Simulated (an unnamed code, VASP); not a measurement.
# TiO2: VASP beside the unnamed code, part 2 of 3

One calculation is typed for both programs; each brings its own data sets. How far apart do they land? The cell is taken from a series of runs on this material, whose earlier steps may have relaxed, scaled, displaced or heated it; both programs get it as it stands.

VASP 6.6.1 and the unnamed code.

So far: The starting structure; the unnamed code: zone-centre phonons, PBE, pair 1.

## (3) VASP: zone-centre phonons, PBE, pair 1

Level of this step: PBE, no spin polarisation; plane waves and PAW (Ti_sv, O) (VASP).

The same cell, functional and mesh now go to VASP, with its own data sets.

Lines of VASP's logs that name or quote its potential files are left out.

File INCAR:

```
SYSTEM = TiO2
PREC = Accurate
ENCUT = 600
EDIFF = 1E-08
NELM = 120
ISMEAR = 0
SIGMA = 0.01
LREAL = .FALSE.
ALGO = Normal
GGA = PE
NBANDS = 18
LASPH = .TRUE.
LORBIT = 11
LWAVE = .FALSE.
LCHARG = .FALSE.
ISIF = 2
LDIPOL = .TRUE.
IDIPOL = 3
DIPOL = 0.5 0.5 0.353
LVHAR = .TRUE.
IBRION = 8
GGA_COMPAT = .FALSE.
EFERMI = MIDGAP
NELMDL = -8
KPAR = 2
```

File POSCAR:

```
TiO2
1.0
    2.8995945746      0.0000000000      0.0000000000
   -1.4497972873      2.5111225623      0.0000000000
    0.0000000000      0.0000000000     28.3080000000
Ti O
1 2
Direct
    0.0000000000      0.0000000000      0.3532570298
    0.3333333333      0.6666666667      0.3886704776
    0.6666666667      0.3333333333      0.3178435820
```

File KPOINTS:

```
Automatic mesh
0
Gamma
9 9 1
0 0 0
```

PAW data sets: Ti_sv and O (PBE family, release 64).

The run is started by

```
mpirun -np 2 vasp_std
```

Numbers of over 12 decimals in the logs are rounded to 6 here.

Log:

```text
[banner, memory and clock lines left out]
running    2 mpi-ranks, on    1 nodes
 distrk:  each k-point on    1 cores,    2 groups
 distr:  one band on    1 cores,    1 groups

 POSCAR found type information on POSCAR TiO
 POSCAR found :  2 types and       3 ions
 LDA part: xc-table for (Slater+PW92), standard interpolation
 POSCAR, INCAR and KPOINTS ok, starting setup
 FFT: planning ... GRIDC
 FFT: planning ... GRID_SOFT
 FFT: planning ... GRID
 WAVECAR not read
 entering main loop
       N       E                     dE             d eps       ncg     rms          rms(c)
DAV:   1     0.244583546833E+03    0.24458E+03   -0.12465E+04   528   0.119E+03
DAV:   2     0.452677662354E+01   -0.24006E+03   -0.23129E+03   574   0.303E+02
DAV:   3    -0.328412325755E+02   -0.37368E+02   -0.37240E+02   660   0.126E+02
DAV:   4    -0.342275199444E+02   -0.13863E+01   -0.13841E+01   626   0.236E+01
DAV:   5    -0.343022197171E+02   -0.74700E-01   -0.74694E-01   666   0.403E+00
DAV:   6    -0.343029623741E+02   -0.74266E-03   -0.74261E-03   622   0.487E-01
DAV:   7    -0.343029901161E+02   -0.27742E-04   -0.27742E-04   666   0.740E-02
DAV:   8    -0.343029902988E+02   -0.18268E-06   -0.18271E-06   616   0.751E-03    0.229E+01
DAV:   9    -0.271693509510E+02    0.71336E+01   -0.48020E+01   562   0.816E+01    0.969E+00
DAV:  10    -0.266504122249E+02    0.51894E+00   -0.12846E+01   540   0.349E+01    0.773E+00
DAV:  11    -0.266945908863E+02   -0.44179E-01   -0.40822E+00   476   0.255E+01    0.556E+00
DAV:  12    -0.264077364739E+02    0.28685E+00   -0.12057E+00   464   0.119E+01    0.125E+00
DAV:  13    -0.264091298381E+02   -0.13934E-02   -0.31715E-02   528   0.160E+00    0.118E+00
DAV:  14    -0.264049813281E+02    0.41485E-02   -0.59022E-02   558   0.216E+00    0.724E-01
[...]
DAV:  26    -0.263979136334E+02   -0.61398E-05   -0.27437E-07   640   0.439E-03    0.167E-03
DAV:  27    -0.263979174770E+02   -0.38436E-05   -0.12185E-07   554   0.261E-03    0.693E-04
DAV:  28    -0.263979180360E+02   -0.55894E-06   -0.75650E-09   458   0.856E-04    0.431E-04
DAV:  29    -0.263979186212E+02   -0.58527E-06   -0.17242E-08   382   0.916E-04    0.205E-04
DAV:  30    -0.263979186786E+02   -0.57377E-07   -0.11626E-09   384   0.347E-04    0.102E-04
DAV:  31    -0.263979186998E+02   -0.21166E-07   -0.43836E-10   320   0.191E-04    0.389E-05
DAV:  32    -0.263979187126E+02   -0.12787E-07    0.53948E-11   330   0.102E-04    0.125E-05
DAV:  33    -0.263979187174E+02   -0.48262E-08    0.18563E-10   300   0.402E-05
   1 F= -.26397919E+02 E0= -.26397919E+02  d E =0.000000E+00
 Linear response reoptimize wavefunctions to high precision
DAV:   1    -0.263979187224E+02   -0.49731E-08    0.18742E-10   348   0.309E-05
DAV:   2    -0.263979187224E+02   -0.80036E-10    0.20831E-10   296   0.105E-05
 Linear response DOF=           4
 Linear response progress:
  Degree of freedom:   1/  4
       N       E                     dE             d eps       ncg     rms          rms(c)
RMM:   1    -0.704775220506E+00   -0.70478E+00    0.78464E+00   914   0.126E+02
RMM:   2    -0.674195940090E+00    0.30579E-01   -0.15626E-01  1527   0.381E+00    0.284E-01
RMM:   3    -0.672465394484E+00    0.17305E-02   -0.27541E-02  1814   0.102E+00    0.151E-01
RMM:   4    -0.671696269467E+00    0.76913E-03   -0.15033E-02  1907   0.515E-01    0.245E-02
RMM:   5    -0.672584423797E+00   -0.88815E-03   -0.28365E-03  2133   0.212E-01    0.225E-02
RMM:   6    -0.673567302611E+00   -0.98288E-03   -0.36692E-04  1963   0.868E-02    0.892E-03
RMM:   7    -0.673915605386E+00   -0.34830E-03   -0.12057E-04  2085   0.463E-02    0.483E-03
RMM:   8    -0.673822448555E+00    0.93157E-04   -0.50340E-05  2162   0.235E-02    0.140E-03
RMM:   9    -0.673727748349E+00    0.94700E-04   -0.23939E-05  2138   0.141E-02    0.229E-03
RMM:  10    -0.673809111897E+00   -0.81364E-04   -0.12969E-05  2040   0.871E-03    0.198E-04
RMM:  11    -0.673818609462E+00   -0.94976E-05   -0.77085E-06  2270   0.538E-03    0.176E-04
RMM:  12    -0.673823280774E+00   -0.46713E-05   -0.59220E-06  2276   0.347E-03    0.266E-04
RMM:  13    -0.673826618991E+00   -0.33382E-05   -0.38317E-06  2255   0.232E-03    0.321E-04
RMM:  14    -0.673818643048E+00    0.79759E-05   -0.30009E-06  2105   0.178E-03    0.640E-05
[...]
RMM:  18    -0.673817307348E+00   -0.10419E-05   -0.90568E-07  2110   0.606E-04    0.100E-05
RMM:  19    -0.673816887468E+00    0.41988E-06   -0.77054E-07  2177   0.485E-04    0.176E-05
RMM:  20    -0.673816933717E+00   -0.46249E-07   -0.63612E-07  2192   0.395E-04    0.131E-05
RMM:  21    -0.673816937849E+00   -0.41322E-08   -0.57794E-07  2308   0.323E-04    0.176E-05
RMM:  22    -0.673817055087E+00   -0.11724E-06   -0.45691E-07  2179   0.270E-04    0.229E-05
RMM:  23    -0.673817070655E+00   -0.15568E-07   -0.39322E-07  2103   0.228E-04    0.211E-05
RMM:  24    -0.673817076382E+00   -0.57268E-08   -0.33315E-07  2154   0.192E-04    0.247E-05
RMM:  25    -0.673817053504E+00    0.22878E-07   -0.30013E-07  2075   0.164E-04    0.248E-05
 first order change of Fermi-energy   0.11708E-02
 force on displaced ion       1 direction 1 :  -3.620   0.000   0.000
 Linear response progress:
  Degree of freedom:   2/  4
       N       E                     dE             d eps       ncg     rms          rms(c)
RMM:   1    -0.977420157359E+00   -0.97742E+00    0.32101E+00   438   0.122E+02
RMM:   2    -0.981908937170E+00   -0.44888E-02   -0.13800E-01   740   0.333E+00    0.501E-01
RMM:   3    -0.968658376269E+00    0.13251E-01   -0.49437E-02   781   0.146E+00    0.602E-01
RMM:   4    -0.963395430822E+00    0.52629E-02   -0.18315E-02   795   0.785E-01    0.216E-01
RMM:   5    -0.962393328582E+00    0.10021E-02   -0.10434E-02   786   0.626E-01    0.531E-02
RMM:   6    -0.963028780750E+00   -0.63545E-03   -0.11934E-03   886   0.213E-01    0.282E-02
RMM:   7    -0.963788037620E+00   -0.75926E-03   -0.27533E-04   855   0.105E-01    0.155E-02
RMM:   8    -0.964373692865E+00   -0.58566E-03   -0.14876E-04   834   0.641E-02    0.710E-03
RMM:   9    -0.964621438849E+00   -0.24775E-03   -0.36263E-05   892   0.319E-02    0.395E-03
RMM:  10    -0.964787718963E+00   -0.16628E-03   -0.18127E-05   889   0.209E-02    0.288E-03
RMM:  11    -0.964983050709E+00   -0.19533E-03   -0.29511E-05   887   0.168E-02    0.152E-03
RMM:  12    -0.965004265399E+00   -0.21215E-04   -0.35752E-05   907   0.112E-02    0.184E-03
RMM:  13    -0.964998779466E+00    0.54859E-05   -0.23238E-05   899   0.654E-03    0.544E-04
RMM:  14    -0.964993887785E+00    0.48917E-05   -0.18887E-05   940   0.425E-03    0.329E-04
[...]
RMM:  29    -0.964951841586E+00   -0.13716E-07   -0.63835E-07   886   0.101E-04    0.769E-06
RMM:  30    -0.964951847187E+00   -0.56009E-08   -0.55213E-07   826   0.875E-05    0.954E-06
RMM:  31    -0.964951849464E+00   -0.22770E-08   -0.45767E-07   833   0.762E-05    0.110E-05
RMM:  32    -0.964951853675E+00   -0.42108E-08   -0.49694E-07   853   0.668E-05    0.116E-05
RMM:  33    -0.964951855427E+00   -0.17518E-08   -0.33559E-07   784   0.586E-05    0.129E-05
RMM:  34    -0.964951856608E+00   -0.11808E-08   -0.36504E-07   812   0.518E-05    0.133E-05
RMM:  35    -0.964951857832E+00   -0.12239E-08   -0.23496E-07   784   0.459E-05    0.140E-05
RMM:  36    -0.964951858234E+00   -0.40258E-09   -0.27127E-07   784   0.408E-05    0.145E-05
 first order change of Fermi-energy   0.29207E+00
 force on displaced ion       1 direction 3 :  -0.000  -0.000 -68.912
 Linear response progress:
  Degree of freedom:   3/  4
       N       E                     dE             d eps       ncg     rms          rms(c)
RMM:   1    -0.371370537720E+00   -0.37137E+00    0.14246E-01  3417   0.406E+00
RMM:   2    -0.355453614716E+00    0.15917E-01   -0.16678E-02  2806   0.105E+00    0.190E-01
RMM:   3    -0.357624149841E+00   -0.21705E-02   -0.45009E-03  3262   0.356E-01    0.104E-01
[... 9 lines left out ...]
RMM:  13    -0.359970169115E+00    0.25720E-08   -0.32460E-07  3801   0.764E-04    0.135E-05
RMM:  14    -0.359970074539E+00    0.94576E-07   -0.28989E-07  3809   0.457E-04    0.167E-05
RMM:  15    -0.359969994889E+00    0.79650E-07   -0.11695E-07  3759   0.269E-04    0.196E-05
RMM:  16    -0.359969935332E+00    0.59557E-07   -0.94674E-08  3636   0.171E-04    0.941E-06
RMM:  17    -0.359969917175E+00    0.18157E-07   -0.85459E-08  3658   0.103E-04    0.818E-06
RMM:  18    -0.359969913516E+00    0.36584E-08   -0.60576E-09  3740   0.666E-05    0.367E-06
 first order change of Fermi-energy  -0.41089E+00
 force on displaced ion       2 direction 1 :  -8.225   0.005   0.001
 Linear response progress:
  Degree of freedom:   4/  4
       N       E                     dE             d eps       ncg     rms          rms(c)
RMM:   1    -0.431448921619E+00   -0.43145E+00    0.83531E-02   919   0.507E+00
RMM:   2    -0.393477398324E+00    0.37972E-01   -0.21169E-02   844   0.112E+00    0.383E-01
RMM:   3    -0.394138252650E+00   -0.66085E-03   -0.10274E-02   856   0.609E-01    0.264E-01
RMM:   4    -0.393760142559E+00    0.37811E-03   -0.26495E-03   846   0.342E-01    0.123E-01
RMM:   5    -0.394777678840E+00   -0.10175E-02   -0.11130E-03   926   0.185E-01    0.251E-02
RMM:   6    -0.394696381838E+00    0.81297E-04   -0.35210E-04   960   0.963E-02    0.136E-02
RMM:   7    -0.394719879661E+00   -0.23498E-04   -0.10187E-04  1039   0.461E-02    0.141E-02
RMM:   8    -0.394734092202E+00   -0.14213E-04   -0.24815E-05  1007   0.239E-02    0.202E-02
RMM:   9    -0.394730222283E+00    0.38699E-05   -0.16631E-05   938   0.365E-02    0.757E-03
RMM:  10    -0.394752331587E+00   -0.22109E-04    0.82210E-06   924   0.106E-02    0.413E-03
RMM:  11    -0.394777942496E+00   -0.25611E-04    0.95624E-06   925   0.863E-03    0.200E-03
RMM:  12    -0.394780633547E+00   -0.26911E-05    0.19644E-05  1009   0.431E-03    0.932E-04
RMM:  13    -0.394783111980E+00   -0.24784E-05    0.64287E-06   928   0.318E-03    0.750E-04
RMM:  14    -0.394782106505E+00    0.10055E-05    0.96536E-06  1036   0.156E-03    0.564E-04
[...]
RMM:  21    -0.394768388575E+00    0.34637E-06    0.27948E-08   956   0.102E-04    0.612E-06
RMM:  22    -0.394768319079E+00    0.69496E-07   -0.18759E-07   968   0.711E-05    0.906E-06
RMM:  23    -0.394768339550E+00   -0.20472E-07    0.99089E-08   990   0.529E-05    0.355E-06
RMM:  24    -0.394768383697E+00   -0.44146E-07   -0.53734E-08  1016   0.351E-05    0.232E-06
RMM:  25    -0.394768433691E+00   -0.49995E-07    0.12219E-07   989   0.266E-05    0.533E-07
RMM:  26    -0.394768457664E+00   -0.23973E-07   -0.30338E-08   995   0.215E-05    0.114E-06
RMM:  27    -0.394768475723E+00   -0.18059E-07    0.88661E-08   969   0.190E-05    0.491E-07
RMM:  28    -0.394768484199E+00   -0.84761E-08   -0.93734E-08   935   0.176E-05    0.189E-07
 first order change of Fermi-energy  -0.15907E+01
 force on displaced ion       2 direction 3 :  -0.000   0.000  -9.072
 Linear response finished
```

OUTCAR, selected parts (step 3):

```text
ion  position               nearest neighbor table
   1  0.000  0.000  0.353-   3 1.95   2 1.95   3 1.95   2 1.95   3 1.95   2 1.95
   2  0.333  0.667  0.389-   1 1.95   1 1.95   1 1.95
   3  0.667  0.333  0.318-   1 1.95   1 1.95   1 1.95

  LATTYP: Found a hexagonal cell.
 ALAT       =     2.8995945746
 C/A-ratio  =     9.7627441602

 Subroutine GETGRP returns: Found 12 space group operations
 (whereof  6 operations were pure point group operations)

The static configuration has the point symmetry C_3v.
 The point group associated with its full space group is D_3d.

 Found     12 irreducible k-points:

   k-points           NKPTS =     12   k-points in BZ     NKDIM =     12   number of bands    NBANDS=     18

   dimension x,y,z NGX =    24 NGY =   24 NGZ =  240
   dimension x,y,z NGXF=    48 NGYF=   48 NGZF=  480

   ENCUT  =  600.0 eV  44.10 Ry    6.64 a.u.   5.79  5.79 56.54*2*pi/ulx,y,z

   NELECT =      24.0000    total number of electrons

 k-points in reciprocal lattice and weights: Automatic mesh
   0.00000000  0.00000000  0.00000000       0.012
   0.11111111  0.00000000  0.00000000       0.074
   0.22222222 -0.00000000  0.00000000       0.074
   0.33333333 -0.00000000  0.00000000       0.074
   0.44444444 -0.00000000  0.00000000       0.074
   0.11111111  0.11111111  0.00000000       0.074
   0.22222222  0.11111111  0.00000000       0.148
   0.33333333  0.11111111  0.00000000       0.148
   0.44444444  0.11111111  0.00000000       0.074
   0.22222222  0.22222222  0.00000000       0.074
   0.33333333  0.22222222  0.00000000       0.148
   0.33333333  0.33333333  0.00000000       0.025

 dipolmoment           0.000000      0.000000      0.000000 electrons x Angstroem

 average (electrostatic) potential at core
       1 -86.7906       2 -80.1920       3 -80.1920

  Total        3.2527923      3.2527923      0.0351184      0.0000000      0.0000000      0.0000000
  in kB       25.2843932     25.2843932      0.2729802      0.0000000      0.0000000      0.0000000
  external PRESSURE =      16.9472555 kB  Pullay stress =       0.0000000 kB

  energy-cutoff  :      600.00
  volume of cell :      206.12
      direct lattice vectors                 reciprocal lattice vectors
     2.899594575  0.000000000  0.000000000     0.344875800  0.199114136  0.000000000
    -1.449797287  2.511122562  0.000000000     0.000000000  0.398228272  0.000000000
     0.000000000  0.000000000 28.308000000     0.000000000  0.000000000  0.035325703

 POSITION                                       TOTAL-FORCE (eV/Angst)
 -----------------------------------------------------------------------------------
      0.00000      0.00000     10.00000        -0.000000      0.000000      0.000000
     -0.00000      1.67408     11.00248         0.000000     -0.000000      0.060666
      1.44980      0.83704      8.99752         0.000000      0.000000     -0.060666
 -----------------------------------------------------------------------------------
    total drift:                                0.000000      0.000000      0.000023

 Eigenvectors and eigenvalues of the dynamical matrix
 ----------------------------------------------------

   1 f  =   20.721581 THz   130.197531 2PiTHz  691.197531 cm-1    85.697533 meV
             X         Y         Z           dx          dy          dz
      0.000000  0.000000 10.000000     0.000000   -0.000000    0.928098
     -0.000000  1.674082 11.002484     0.000000   -0.000000   -0.263280
      1.449797  0.837041  8.997516     0.000000    0.000000   -0.263280

   2 f  =   18.168184 THz   114.154068 2PiTHz  606.025394 cm-1    75.137539 meV
             X         Y         Z           dx          dy          dz
      0.000000  0.000000 10.000000     0.000000   -0.000000    0.000000
     -0.000000  1.674082 11.002484     0.000000   -0.000000   -0.707107
      1.449797  0.837041  8.997516     0.000000    0.000000    0.707107

   3 f  =   14.966169 THz    94.035211 2PiTHz  499.217649 cm-1    61.895072 meV
             X         Y         Z           dx          dy          dz
      0.000000  0.000000 10.000000     0.000000   -0.000000   -0.000000
     -0.000000  1.674082 11.002484     0.000003   -0.707107    0.000000
      1.449797  0.837041  8.997516    -0.000003    0.707107    0.000000

   4 f  =   14.966169 THz    94.035211 2PiTHz  499.217649 cm-1    61.895072 meV
             X         Y         Z           dx          dy          dz
      0.000000  0.000000 10.000000     0.000000   -0.000000   -0.000000
     -0.000000  1.674082 11.002484    -0.707107   -0.000003    0.000000
      1.449797  0.837041  8.997516     0.707107    0.000003   -0.000000

   5 f  =    6.764287 THz    42.501266 2PiTHz  225.632311 cm-1    27.974829 meV
             X         Y         Z           dx          dy          dz
      0.000000  0.000000 10.000000     0.000004   -0.635464    0.000000
     -0.000000  1.674082 11.002484    -0.000003    0.545979    0.000000
      1.449797  0.837041  8.997516    -0.000003    0.545979    0.000000

   6 f  =    6.764287 THz    42.501266 2PiTHz  225.632311 cm-1    27.974829 meV
             X         Y         Z           dx          dy          dz
      0.000000  0.000000 10.000000     0.635464    0.000004    0.000000
     -0.000000  1.674082 11.002484    -0.545979   -0.000003   -0.000000
      1.449797  0.837041  8.997516    -0.545979   -0.000003    0.000000

   7 f/i=    0.022166 THz     0.139275 2PiTHz    0.739386 cm-1     0.091672 meV
             X         Y         Z           dx          dy          dz
      0.000000  0.000000 10.000000    -0.755746    0.158219    0.000000
     -0.000000  1.674082 11.002484    -0.439806    0.092076    0.000000
      1.449797  0.837041  8.997516    -0.439806    0.092076    0.000000

   8 f/i=    0.022166 THz     0.139275 2PiTHz    0.739386 cm-1     0.091672 meV
             X         Y         Z           dx          dy          dz
      0.000000  0.000000 10.000000    -0.158219   -0.755746   -0.000000
     -0.000000  1.674082 11.002484    -0.092076   -0.439806   -0.000000
      1.449797  0.837041  8.997516    -0.092076   -0.439806   -0.000000

   9 f/i=   11.426501 THz    71.794826 2PiTHz  381.147063 cm-1    47.256192 meV
             X         Y         Z           dx          dy          dz
      0.000000  0.000000 10.000000     0.000000    0.000000   -0.372335
     -0.000000  1.674082 11.002484     0.000000    0.000000   -0.656265
      1.449797  0.837041  8.997516    -0.000000    0.000000   -0.656265

 ELASTIC MODULI CONTR FROM IONIC RELAXATION (kBar)
 Direction    XX          YY          ZZ          XY          YZ          ZX
 --------------------------------------------------------------------------------
 XX        -168.4796   -147.0025   -245.0083     -0.0000     46.5693      0.0000
 YY        -147.0025   -168.4796   -245.0083     -0.0000    -46.5693      0.0000
 ZZ        -245.0083   -245.0083   -380.5547     -0.0000      0.0000      0.0000
 XY          -0.0000     -0.0000     -0.0000    -10.7386     -0.0000     52.7020
 YZ          46.5693    -46.5693      0.0000     -0.0000   -201.9539      0.0000
 ZX           0.0000      0.0000      0.0000     52.7020      0.0000   -258.6474
 --------------------------------------------------------------------------------

 vacuum level on the upper side and lower side of the slab         1.884         1.884
```

This run has no spin polarisation, so a moment on Ti, if there is one, isn't seen. The gap is read on the k-mesh alone, so it is an upper bound where the band edges lie off the mesh. Energies printed during the response cycles are not total energies of the cell.

## (4) Comparison

Known differences besides the potentials themselves: fixed occupations in the unnamed code, narrow Gaussian smearing in VASP; the unnamed code cuts the interaction across the vacuum, VASP repeats the sheet with a dipole correction (LDIPOL); the cutoff is 420 eV in the unnamed code and 600 eV in VASP. Total energies have different zeros and are not compared.

Both answers:

```tsv
quantity	unnamed code	VASP	difference
frequency 1 of the sorted lists (cm⁻¹)	0.0	-381.1	+381.1
```

That frequency is where the two lists differ most. Here are all the zone-centre modes by rising frequency (cm⁻¹; imaginary ones negative). Three are rigid translations and should lie at zero:

```tsv
program	modes
unnamed code	0.0, 0.0, 0.0, 214.8, 214.8, 497.1, 497.1, 604.9, 660.0
VASP	-381.1, -0.7, -0.7, 225.6, 225.6, 499.2, 499.2, 606.0, 691.2
```

Not compared: the zone-centre modes one by one (VASP has an acoustic mode far from zero). Where the cell holds vacuum, a pressure given here is an average over it and none of the material.

## A fault in the set-up: the dipole correction in a response run

The input of VASP's phonon run in step 3 combines linear response (IBRION = 8) with the dipole correction (LDIPOL). VASP doesn't warn of that, but in this version the combination can spoil the modes that move atoms along the normal. The modes show it: a free slab can be moved in any direction at no cost, so three of them must be zero, yet only two lie within 10 cm⁻¹ of zero.

The rerun leaves the dipole correction out. Changes to INCAR:

```diff
-LDIPOL = .TRUE.
-IDIPOL = 3
-DIPOL = 0.5 0.5 0.353
-LVHAR = .TRUE.
-KPAR = 2
+KPAR = 4
```

KPAR shares the k points among the ranks. Before and after:

| run | LDIPOL |
| --- | --- |
| first run | on |
| rerun | off |
| finite displacements | on |

The modes in cm⁻¹, with imaginary ones negative and each column sorted, so that a row need not be the same vibration throughout:

| no. | first run | rerun | finite displacements | unnamed code, unchanged |
| --- | --- | --- | --- | --- |
| 1 | -381.1 | -0.7 | -0.5 | 0.0 |
| 2 | -0.7 | -0.7 | -0.5 | 0.0 |
| 3 | -0.7 | -0.3 | -0.2 | 0.0 |
| 4 | 225.6 | 225.6 | 226.9 | 214.8 |
| 5 | 225.6 | 225.6 | 226.9 | 214.8 |
| 6 | 499.2 | 499.2 | 499.8 | 497.1 |
| 7 | 499.2 | 499.2 | 499.8 | 497.1 |
| 8 | 606.0 | 604.3 | 604.4 | 604.9 |
| 9 | 691.2 | 658.0 | 661.1 | 660.0 |

Finite displacements (IBRION = 6) are an independent check, and do work with the dipole correction. Row by row, the rerun and that check differ by at most 3.2 cm⁻¹. Differences are taken before rounding. The first run was on 2 MPI ranks of AMD EPYC 7B13 (Zen 3), shared host. The new runs used another build of VASP 6.6.1, on 4 MPI ranks of AMD EPYC (Zen 3) in a virtual machine, shared host.

Row by row, the first run and the rerun differ most at no. 1 (-381.1 against -0.7 cm⁻¹) and no. 9 (691.2 against 658.0 cm⁻¹). Row by row, the rerun and the unnamed code differ most at no. 4 (225.6 against 214.8 cm⁻¹) and no. 5 (225.6 against 214.8 cm⁻¹). The new values replace the first ones. The other numbers above are still those of the first settings.

(Part 2 of 3 ends here.)

[Lines on the potential files, build, host, timing and source positions are cut from VASP's logs without a mark.]

[Logs are printed without paths, hosts, clocks, repeated set-up lines and the standing remarks that a program may print on its own settings, such as how far it seeks lower states.]

[Hosts, paths, dates, database ids (printed as entryN), source tags and the programs' standing remarks are cut or masked in the printed files.]

[VASP runs that did not converge can be left out without a line of their own.]
